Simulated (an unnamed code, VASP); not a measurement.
# Zn3SbN3 in two plane-wave programs

One calculation is typed for both programs; each brings its own data sets. How far apart do they land? The cell is taken from a series of runs on this material, whose earlier steps may have relaxed, scaled, displaced or heated it; both programs get it as it stands.

Method: plane waves, with VASP 6.6.1 beside it; G0W0 gap at PBE, DFT+U, in the unnamed code.

### 1. The starting structure

The structure is monoclinic, space group Cm (No. 8). Conventional cell: a = 6.788 Å, b = 6.566 Å, c = 5.577 Å, α = 90.00°, β = 125.21°, γ = 90.00°. Zn has 3 N at 1.95 to 1.96 Å nearest. Nearest to Zn lie 3 N at 1.97 to 2.00 Å. Sb has 3 N at 2.04 to 2.06 Å nearest. N has 3 Zn at 1.96 to 2.00 Å and 1 Sb at 2.06 Å nearest. N has 3 Zn at 1.95 to 1.97 Å and 1 Sb at 2.04 Å nearest. Farther neighbours and most contacts between anions are not listed.

Structure file:

```cif
data_structure
_symmetry_space_group_name_H-M 'Cm'
_symmetry_Int_Tables_number 8
_cell_length_a 6.7878
_cell_length_b 6.5665
_cell_length_c 5.5766
_cell_angle_alpha 90.000
_cell_angle_beta 125.213
_cell_angle_gamma 90.000
_cell_volume 203.08
loop_
_atom_site_label
_atom_site_type_symbol
_atom_site_symmetry_multiplicity
_atom_site_Wyckoff_symbol
_atom_site_fract_x
_atom_site_fract_y
_atom_site_fract_z
_atom_site_occupancy
Zn1 Zn 2 a 0.85734 0.50000 0.88192 1
Zn2 Zn 4 b 0.96456 0.27942 0.48017 1
Sb1 Sb 2 a 0.43949 0.50000 0.99759 1
N1 N 4 b 0.82345 0.76551 0.70012 1
N2 N 2 a 0.80128 0.50000 0.18781 1
```

### 2. VASP: G0W0 gap, PBE, DFT+U

Quasiparticle shifts depend on high empty states and on the cores, so they are the hardest test of two PAW sets.

Lines of VASP's logs that name or quote its potential files are left out.

The run reads the wave functions of an earlier VASP run, which isn't shown here.

INCAR reads:

```
SYSTEM = Zn3SbN3
PREC = Accurate
ENCUT = 450
ISMEAR = 0
SIGMA = 0.01
LREAL = .FALSE.
GGA = PE
NBANDS = 480
LASPH = .TRUE.
ALGO = EVGW0
NELMGW = 1
ENCUTGW = 150
NOMEGA = 64
PRECFOCK = Fast
NBANDSGW = 64
LWAVE = .FALSE.
LCHARG = .FALSE.
```

POSCAR reads:

```
Zn3SbN3
1.0
    3.3938895471     -3.2832481150      0.0000000000
    3.3938895471      3.2832481150      0.0000000000
   -3.2155964401      0.0000000000      4.5561292986
Zn Sb N
3 1 3
Direct
    0.6426581100      0.6426581100      0.1180844700
    0.7560140300      0.3148604100      0.5198258500
    0.3148604100      0.7560140300      0.5198258500
    0.0605088600      0.0605088600      0.0024146300
    0.4110352600      0.9420613400      0.2998833600
    0.9420613400      0.4110352600      0.2998833600
    0.6987220000      0.6987220000      0.8121904900
```

KPOINTS reads:

```
Automatic mesh
0
Gamma
4 4 4
0 0 0
```

PAW data sets: Zn_sv_GW, Sb_d_GW and N_GW (PBE family, release 64).

The run is started by

```sh
$ mpirun -np 16 vasp_std
```

Numbers of over 12 decimals in the logs are rounded to 6 here.

The program printed:

```text
[banner, memory and clock lines left out]
running   16 mpi-ranks, on    1 nodes
 distrk:  each k-point on   16 cores,    1 groups
 distr:  one band on    1 cores,   16 groups

 POSCAR found type information on POSCAR ZnSbN
 POSCAR found :  3 types and       7 ions
|                                                                             |
|           W    W    AA    RRRRR   N    N  II  N    N   GGGG   !!!           |
|           W    W   A  A   R    R  NN   N  II  NN   N  G    G  !!!           |
|           W    W  A    A  R    R  N N  N  II  N N  N  G       !!!           |
|           W WW W  AAAAAA  RRRRR   N  N N  II  N  N N  G  GGG   !            |
|           WW  WW  A    A  R   R   N   NN  II  N   NN  G    G                |
|           W    W  A    A  R    R  N    N  II  N    N   GGGG   !!!           |
|                                                                             |
|     For optimal performance we recommend to set                             |
|       NCORE = 2 up to number-of-cores-per-socket                            |
|     NCORE specifies how many cores store one orbital (NPAR=cpu/NCORE).      |
|     This setting can greatly improve the performance of VASP for DFT.       |
|     The default, NCORE=1 might be grossly inefficient on modern             |
|     multi-core architectures or massively parallel machines. Do your [...]  |
|     Unfortunately you need to use the default for GW and RPA                |
|     calculations (for HF NCORE is supported but not extensively tested      |
|     yet).                                                                   |
|                                                                             |

|                                                                             |
|           W    W    AA    RRRRR   N    N  II  N    N   GGGG   !!!           |
|           W    W   A  A   R    R  NN   N  II  NN   N  G    G  !!!           |
|           W    W  A    A  R    R  N N  N  II  N N  N  G       !!!           |
|           W WW W  AAAAAA  RRRRR   N  N N  II  N  N N  G  GGG   !            |
|           WW  WW  A    A  R   R   N   NN  II  N   NN  G    G                |
|           W    W  A    A  R    R  N    N  II  N    N   GGGG   !!!           |
|                                                                             |
|     The default for ENCUTGWSOFT is different in this version of VASP.       |
|     please manually set ENCUTGWSOFT =150 in the INCAR file.                 |
|                                                                             |

 LDA part: xc-table for (Slater+PW92), standard interpolation
 found WAVECAR, reading the header
 POSCAR, INCAR and KPOINTS ok, starting setup
 FFT: planning ... GRIDC
 FFT: planning ... GRID_SOFT
 FFT: planning ... GRID
 reading WAVECAR
 the WAVECAR file was read successfully
 initial charge from wavefunction

 The Fermi energy was updated, please check that it is located mid-gap
 values below the HOMO (VB) or above the LUMO (CB) will cause erroneous energies
 E-fermi :   4.7611

 calculate exact exchange contribution
 the WAVEDER file was read successfully
|                                                                             |
|           W    W    AA    RRRRR   N    N  II  N    N   GGGG   !!!           |
|           W    W   A  A   R    R  NN   N  II  NN   N  G    G  !!!           |
|           W    W  A    A  R    R  N N  N  II  N N  N  G       !!!           |
|           W WW W  AAAAAA  RRRRR   N  N N  II  N  N N  G  GGG   !            |
|           WW  WW  A    A  R   R   N   NN  II  N   NN  G    G                |
|           W    W  A    A  R    R  N    N  II  N    N   GGGG   !!!           |
|                                                                             |
|     Automatic setting of frequency mesh for GW failed. Frequency mesh       |
|     properly not suitable for determining QP energies. Consider             |
|     increasing number of kpoints.                                           |
|                                                                             |

energies w=
    0.000    0.000    1.329    0.000    2.656    0.000    3.977    0.000
    5.289    0.000    6.591    0.000    7.881    0.000    9.156    0.000
   10.416    0.000   11.659    0.000   12.887    0.000   14.097    0.000
   15.291    0.000   16.470    0.000   17.633    0.000   18.783    0.000
   19.921    0.000   21.048    0.000   22.166    0.000   23.277    0.000
   24.383    0.000   25.485    0.000   26.587    0.000   27.691    0.000
   28.798    0.000   29.912    0.000   31.036    0.000   32.172    0.000
   33.323    0.000   34.493    0.000   35.686    0.000   36.906    0.000
   38.156    0.000   39.441    0.000   40.768    0.000   42.141    0.000
   43.567    0.000   45.053    0.000   46.607    0.000   48.239    0.000
   49.959    0.000   51.780    0.000   53.716    0.000   55.783    0.000
   58.000    0.000   60.391    0.000   62.983    0.000   65.809    0.000
   68.908    0.000   72.328    0.000   76.131    0.000   80.390    0.000
   85.201    0.000   90.685    0.000   97.002    0.000  104.363    0.000
  113.056    0.000  123.481    0.000  136.215    0.000  152.115    0.000
  172.516    0.000  199.620    0.000  237.328    0.000  293.284    0.000
 responsefunction array rank=     448
 LDA part: xc-table for (Slater+PW92), standard interpolation

 allocating   4 responsefunctions rank=   448
 shmem allocating  64 responsefunctions rank=   448
 response function shared by NCSHMEM nodes    1
 Doing            4  frequencies on each core in blocks of           64
NQ=   1    0.0000    0.0000    0.0000,
|.........|.........|.........|.........|.........|.........|.........|.........
 performed       3980000 updates of chi_q(r,r)
[... 13 lines left out ...]
NQ=   5    0.5000    0.2500   -0.0000,
|.........|.........|.........|.........|.........|.........|.........|.........
 performed      26657000 updates of chi_q(r,r)
 total number of BLAS operations      39055.83 Gflops
NQ=   6   -0.2500    0.2500    0.0000,
|.........|.........|.........|.........|.........|.........|.........|.........
 performed      31865000 updates of chi_q(r,r)
 total number of BLAS operations      46512.11 Gflops
NQ=   7    0.5000    0.5000   -0.0000,
|.........|.........|.........|.........|.........|.........|.........|.........
 performed      35845000 updates of chi_q(r,r)
 total number of BLAS operations      52344.92 Gflops
NQ=   8    0.0000    0.0000    0.2500,
|.........|.........|.........|.........|.........|.........|.........|.........
 performed      40808000 updates of chi_q(r,r)
 total number of BLAS operations      59789.28 Gflops
NQ=   9    0.2500    0.0000    0.2500,
|.........|.........|.........|.........|.........|.........|.........|.........
 performed      47245000 updates of chi_q(r,r)
 total number of BLAS operations      69048.12 Gflops
NQ=  10    0.5000    0.0000    0.2500,
|.........|.........|.........|.........|.........|.........|.........|.........
 performed      53682000 updates of chi_q(r,r)
 total number of BLAS operations      78263.34 Gflops
NQ=  11   -0.2500    0.0000    0.2500,
|.........|.........|.........|.........|.........|.........|.........|.........
 performed      60119000 updates of chi_q(r,r)
 total number of BLAS operations      87565.90 Gflops
NQ=  12    0.2500    0.2500    0.2500,
|.........|.........|.........|.........|.........|.........|.........|.........
 performed      65082000 updates of chi_q(r,r)
 total number of BLAS operations      94603.36 Gflops
NQ=  13    0.5000    0.2500    0.2500,
|.........|.........|.........|.........|.........|.........|.........|.........
 performed      71519000 updates of chi_q(r,r)
 total number of BLAS operations     103645.12 Gflops
NQ=  14   -0.2500    0.2500    0.2500,
|.........|.........|.........|.........|.........|.........|.........|.........
 performed      77956000 updates of chi_q(r,r)
 total number of BLAS operations     112816.81 Gflops
NQ=  15    0.5000    0.5000    0.2500,
|.........|.........|.........|.........|.........|.........|.........|.........
 performed      82919000 updates of chi_q(r,r)
 total number of BLAS operations     119887.74 Gflops
NQ=  16   -0.2500    0.5000    0.2500,
|.........|.........|.........|.........|.........|.........|.........|.........
 performed      89356000 updates of chi_q(r,r)
 total number of BLAS operations     129102.96 Gflops
NQ=  17   -0.2500   -0.2500    0.2500,
|.........|.........|.........|.........|.........|.........|.........|.........
 performed      94319000 updates of chi_q(r,r)
 total number of BLAS operations     136140.42 Gflops
NQ=  18    0.0000    0.0000    0.5000,
|.........|.........|.........|.........|.........|.........|.........|.........
 performed      98299000 updates of chi_q(r,r)
 total number of BLAS operations     141918.85 Gflops
NQ=  19    0.2500    0.0000    0.5000,
|.........|.........|.........|.........|.........|.........|.........|.........
 performed     104736000 updates of chi_q(r,r)
 total number of BLAS operations     150874.49 Gflops
NQ=  20    0.5000    0.0000    0.5000,
|.........|.........|.........|.........|.........|.........|.........|.........
 performed     109576000 updates of chi_q(r,r)
 total number of BLAS operations     157835.88 Gflops
NQ=  21    0.2500    0.2500    0.5000,
|.........|.........|.........|.........|.........|.........|.........|.........
 performed     114539000 updates of chi_q(r,r)
 total number of BLAS operations     164839.95 Gflops
NQ=  22    0.5000    0.2500    0.5000,
|.........|.........|.........|.........|.........|.........|.........|.........
 performed     120976000 updates of chi_q(r,r)
 total number of BLAS operations     174186.34 Gflops
NQ=  23   -0.2500    0.2500    0.5000,
|.........|.........|.........|.........|.........|.........|.........|.........
 performed     126184000 updates of chi_q(r,r)
 total number of BLAS operations     181607.40 Gflops
NQ=  24    0.5000    0.5000    0.5000,
|.........|.........|.........|.........|.........|.........|.........|.........
 performed     130164000 updates of chi_q(r,r)
 total number of BLAS operations     187331.70 Gflops
 resolving degeneracies of screened two electron integrals

 calculate QP shifts <psi_nk| G(iteration)W_0 |psi_nk>: iteration 1
 entering main loop
```

OUTCAR, selected parts (step 2):

```text
ion  position               nearest neighbor table
   1  0.643  0.643  0.118-   7 1.95   6 1.96   5 1.96
   2  0.756  0.315  0.520-   6 1.97   7 1.97   5 2.00
   3  0.315  0.756  0.520-   5 1.97   7 1.97   6 2.00
   4  0.061  0.061  0.002-   7 2.04   6 2.06   5 2.06
   5  0.411  0.942  0.300-   1 1.96   3 1.97   2 2.00   4 2.06
   6  0.942  0.411  0.300-   1 1.96   2 1.97   3 2.00   4 2.06
   7  0.699  0.699  0.812-   1 1.95   2 1.97   3 1.97   4 2.04

  LATTYP: Found a base centered monoclinic cell.
 ALAT       =     6.7877790942
 B/A-ratio  =     0.9673998135
 C/A-ratio  =     0.8215635177
 COS(beta)  =    -0.5766239722

 Subroutine GETGRP returns: Found  2 space group operations
 (whereof  2 operations were pure point group operations)

The static configuration has the point symmetry C_1h.

 Found     24 irreducible k-points:

   k-points           NKPTS =     24   k-points in BZ     NKDIM =     64   number of bands    NBANDS=    480

   dimension x,y,z NGX =    36 NGY =   36 NGZ =   40
   dimension x,y,z NGXF=    72 NGYF=   72 NGZF=   80

   ENCUT  =  450.0 eV  33.07 Ry    5.75 a.u.   8.17  8.17  9.65*2*pi/ulx,y,z

   NELECT =      90.0000    total number of electrons

  energy-cutoff  :      450.00
  volume of cell :      101.54
      direct lattice vectors                 reciprocal lattice vectors
     3.393889547 -3.283248115  0.000000000     0.147323592 -0.152288217  0.103977124
     3.393889547  3.283248115  0.000000000     0.147323592  0.152288217  0.103977124
    -3.215596440  0.000000000  4.556129299     0.000000000  0.000000000  0.219484552

 k-points in reciprocal lattice and weights: Automatic mesh
   0.00000000  0.00000000  0.00000000       0.016
   0.25000000  0.00000000 -0.00000000       0.062
   0.50000000  0.00000000 -0.00000000       0.031
   0.25000000  0.25000000 -0.00000000       0.031
   0.50000000  0.25000000 -0.00000000       0.062
  -0.25000000  0.25000000  0.00000000       0.031
   0.50000000  0.50000000 -0.00000000       0.016
   0.00000000  0.00000000  0.25000000       0.031
   0.25000000  0.00000000  0.25000000       0.062
[...]
-0.25000000  0.25000000  0.50000000       0.031
   0.50000000  0.50000000  0.50000000       0.016

 E-fermi :   4.7611

 QP shifts <psi_nk| G(iteration)W_0 |psi_nk>: iteration 1
 for sc-GW calculations column KS-energies equals QP-energies in previous step
 and V_xc(KS)=  KS-energies - (<T + V_ion + V_H > + <T+V_H+V_ion>^1  + <V_x>^1)
 k-point   1 :       0.0000    0.0000    0.0000
  band No.  KS-energies  QP-energies   sigma(KS)   V_xc(KS)     V^pw_x(r,r')   Z            occupation Imag(sigma)
    ...
     42       1.5542       0.7452     -16.3856     -15.3304     -19.5204       0.7666       2.0000       0.6396
     43       2.7593       2.1434     -16.8077     -16.0113     -19.3973       0.7734       2.0000       0.4763
     44       3.0607       2.5180     -18.2114     -17.5026     -21.1187       0.7657       2.0000       0.4917
     45       3.3353       2.8644     -18.1832     -17.5721     -20.9214       0.7706       2.0000       0.4513
     46       6.4329       6.9330     -11.6908     -12.3088      -8.2664       0.8092       0.0000      -0.3542
     47       7.3272       7.9903     -13.4787     -14.3092     -10.2219       0.7984       0.0000      -0.3652
     48       8.1815       8.8961     -12.4643     -13.3634      -8.5899       0.7948       0.0000      -0.4673
     49       8.5689       9.1919     -11.3581     -12.1314      -7.4414       0.8056       0.0000      -0.4639
    ...

 k-point   2 :       0.2500    0.0000   -0.0000
  band No.  KS-energies  QP-energies   sigma(KS)   V_xc(KS)     V^pw_x(r,r')   Z            occupation Imag(sigma)
    ...
     42       1.8583       1.1389     -16.8364     -15.8995     -19.7694       0.7679       2.0000       0.5748
     43       2.4870       1.8812     -17.9694     -17.1808     -20.9628       0.7681       2.0000       0.5259
     44       2.9394       2.3876     -18.2297     -17.5088     -21.2075       0.7655       2.0000       0.5068
     45       3.7335       3.2563     -17.5037     -16.8868     -19.8373       0.7736       2.0000       0.4044
     46       6.5184       7.0317     -12.2045     -12.8443      -8.9494       0.8021       0.0000      -0.3451
     47       7.3554       7.9264     -11.9590     -12.6710      -8.3718       0.8020       0.0000      -0.3953
     48       7.7697       8.3916     -11.8341     -12.6077      -8.1123       0.8038       0.0000      -0.4254
     49       8.5762       9.2883     -12.0794     -12.9662      -8.1017       0.8030       0.0000      -0.4625
    ...

 k-point   3 :       0.5000    0.0000   -0.0000
  band No.  KS-energies  QP-energies   sigma(KS)   V_xc(KS)     V^pw_x(r,r')   Z            occupation Imag(sigma)
    ...
     42       1.7392       1.0726     -17.7518     -16.8848     -20.9291       0.7688       2.0000       0.5826
     43       2.6570       2.0398     -17.8358     -17.0311     -20.8285       0.7671       2.0000       0.5219
     44       2.7415       2.1050     -16.9984     -16.1703     -19.5898       0.7686       2.0000       0.4916
     45       3.8938       3.4462     -18.1643     -17.5842     -20.6149       0.7717       2.0000       0.4114
     46       6.2522       6.7349     -11.9018     -12.5042      -8.6901       0.8014       0.0000      -0.3351
     47       7.4109       7.9410     -11.1772     -11.8342      -7.4646       0.8067       0.0000      -0.4040
     48       7.8321       8.4973     -12.2647     -13.0993      -8.5401       0.7971       0.0000      -0.4420
     49       9.8288      10.6886     -12.6651     -13.7444      -8.2586       0.7966       0.0000      -0.5286
    ...

 k-point   4 :       0.2500    0.2500   -0.0000
  band No.  KS-energies  QP-energies   sigma(KS)   V_xc(KS)     V^pw_x(r,r')   Z            occupation Imag(sigma)
    ...
     42       2.0581       1.3376     -16.6149     -15.6863     -19.2673       0.7759       2.0000       0.5248
     43       2.5681       1.9647     -17.9362     -17.1451     -20.9054       0.7627       2.0000       0.5281
     44       3.2980       2.7928     -18.5855     -17.9223     -21.5535       0.7617       2.0000       0.4947
     45       3.3766       2.7944     -16.4599     -15.7119     -18.6343       0.7784       2.0000       0.4083
     46       6.5810       7.1308     -12.0944     -12.7794      -8.7501       0.8026       0.0000      -0.3540
     47       7.1978       7.7583     -12.0325     -12.7304      -8.4980       0.8032       0.0000      -0.3829
     48       7.4941       8.1355     -12.3845     -13.1900      -8.7506       0.7963       0.0000      -0.4161
     49       9.2711      10.0064     -11.8725     -12.7855      -7.6528       0.8054       0.0000      -0.5025
    ...

[... 4 further parts left out ...]
```

### A fault in the set-up: too few frequencies

Before these numbers are used, one warning in the log of VASP's run of step 2 needs an answer:

```text
|     Automatic setting of frequency mesh for GW failed. Frequency mesh       |
|     properly not suitable for determining QP energies. Consider             |
|     increasing number of kpoints.                                           |
```

NOMEGA = 64 has to cover frequencies up to 293 eV, and near 10 eV its points are 1.26 eV apart. Its first step, 1.33 eV, is too large beside a starting gap of 1.61 eV. The warning suggests more k points, but the grid itself can be refined on the same mesh. Unless CSHIFT is set, fewer frequencies also mean a wider broadening of the response, and a wide broadening shifts the quasiparticle levels.

The cure is more frequencies, with the end of the grid's dense part (OMEGAMAX) set by hand. CSHIFT is fixed as well, or the broadening would change with every grid. After a fresh ground state and empty bands, the GW step runs with these changes:

```diff
-NOMEGA = 64
+NOMEGA = 384
+MAXMEM = 1400
+OMEGAMAX = 30
+CSHIFT = 0.2
```

MAXMEM only caps each rank's memory. Started by `mpirun -np 32 vasp_std`, it gives these band edges in OUTCAR:

```text
 k-point   6 :      -0.2500    0.2500    0.0000
  band No.  KS-energies  QP-energies   sigma(KS)   V_xc(KS)     V^pw_x(r,r')   Z            occupation Imag(sigma)
    ...
     45       3.9580       3.6923     -17.9861     -17.6273     -20.6071       0.7406       2.0000       0.0361
    ...
 k-point   8 :       0.0000    0.0000    0.2500
  band No.  KS-energies  QP-energies   sigma(KS)   V_xc(KS)     V^pw_x(r,r')   Z            occupation Imag(sigma)
    ...
     46       5.5642       5.8410     -12.1404     -12.4939      -8.8326       0.7830       0.0000      -0.0365
```

All runs of the test:

| run | NOMEGA | OMEGAMAX (eV) | CSHIFT (eV) | spacing near 10 eV (eV) | grid warning | gap (eV) |
| --- | --- | --- | --- | --- | --- | --- |
| first run | 64 | default | default | 1.26 | yes | 2.487 |
| the same again | 64 | default | default | 1.26 | yes | 2.487 |
| test | 192 | 30 | 0.4 | 0.30 | no | 2.165 |
| test | 192 | 30 | 0.2 | 0.30 | no | 2.148 |
| rerun | 384 | 30 | 0.2 | 0.15 | no | 2.149 |

Doubling the grid from 192 to 384 points moves the gap by 1 meV, and the warning is gone. Halving the broadening from 0.4 to 0.2 eV moves it by 17 meV. So the frequency integration is now good to about 0.02 eV. The first run was on 16 MPI ranks of AMD EPYC 7R43 (Zen 3), shared host. The new runs used another build of VASP 6.6.1, on 32 MPI ranks of AMD EPYC (Zen 4) in a virtual machine, shared host.

The quasiparticle gap on this mesh is 2.15 eV, not 2.49 eV: the first grid put it 0.34 eV (16 %) too high. The smallest direct gap goes from 2.68 to 2.35 eV. Anything else that rests on VASP's first quasiparticle levels still carries the first grid's error. Convergence in the bands, the response cutoff and the k mesh is a separate matter, which this test doesn't settle.

[end of part 1 of 2]

[Lines on the potential files, build, host, timing and source positions are cut from VASP's logs without a mark.]

[Logs are printed without paths, hosts, clocks, repeated set-up lines and the standing remarks that a program may print on its own settings, such as how far it seeks lower states.]

[Hosts, paths, dates, database ids (printed as entryN), source tags and the programs' standing remarks are cut or masked in the printed files.]
